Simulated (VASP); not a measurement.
Input of a VASP 6.6.1 run:

Contents of INCAR:

```
PREC = Accurate
ENCUT = 600
EDIFF = 1E-6
ISMEAR = 0
SIGMA = 0.01
LREAL = False
LASPH = True
NELM = 120
ALGO = Normal
ISIF = 2
LWAVE = False
LCHARG = True
GGA = PE
LELF = True
LVHAR = True
NBANDS = 27
GGA_COMPAT = False
```

Contents of KPOINTS:

```
regular mesh
0
Gamma
  4 4 4
```

POSCAR

```
MgC2
1.0
    3.9507770000      0.0000000000      0.0000000000
    0.0000000000      3.9507770000      0.0000000000
    0.0000000000      0.0000000000      4.9870890000
Mg C
2 4
Direct
    0.5000000000      0.5000000000      0.0000000000
    0.0000000000      0.0000000000      0.5000000000
    0.8876550000      0.8876550000      0.0000000000
    0.6123450000      0.3876550000      0.5000000000
    0.1123450000      0.1123450000      0.0000000000
    0.3876550000      0.6123450000      0.5000000000
```

Potentials or basis: VASP PAW PBE potentials, release 64 (Mg_sv, C).

Launch:

```console
$ cat potpaw_PBE.64/Mg_sv/POTCAR potpaw_PBE.64/C/POTCAR > POTCAR
$ mpirun -np 1 vasp_std > vasp.out
```

Q: Estimate the pressure.

A: -0.4 GPa.

Q: What does it give for the largest force?

A: 0.020 eV/Å.

Q: What does it give for the band gap on the k mesh?

A: 2.58 eV, indirect (least direct gap 2.96 eV).

Forces on the atoms (eV/Å):
```
Mg   0.000  0.000  0.000
Mg   0.000  0.000  0.000
C    0.014  0.014  0.000
C   -0.014  0.014  0.000
C   -0.014 -0.014  0.000
C    0.014 -0.014  0.000
```

Caveat: the cutoff is under 1.25 times the usual one of these potentials, so pressure, stress and relaxed cells hold a basis-set (Pulay) error. A k mesh can miss the band edges.

A closer look at the VASP input:

A setting needs another look in the VASP run above. ENCUT = 600 eV leaves little margin over the default cutoff (ENMAX) of the Mg_sv potential. An incomplete basis shows most in the stress, where it acts as a false pressure (Pulay stress), and so also in a relaxed cell. The usual choice for stresses is about 1.3 times the largest ENMAX.

The run was repeated with this line in the INCAR, all else as before:

```
ENCUT = 650
```

|  | first run | second run |
| --- | --- | --- |
| pressure (GPa) | -0.35 | -0.54 |
| gap on the k mesh (eV) | 2.58 | 2.58 |
| largest force on an atom (eV/Å) | 0.020 | 0.021 |

Here the changes are small in absolute terms, which could only be known by checking.

Both runs used VASP 6.6.1, the later one in a build with local bug fixes that don't change this comparison. The second took 40 s on one core of an Intel Xeon Platinum 8259CL, on a shared host.
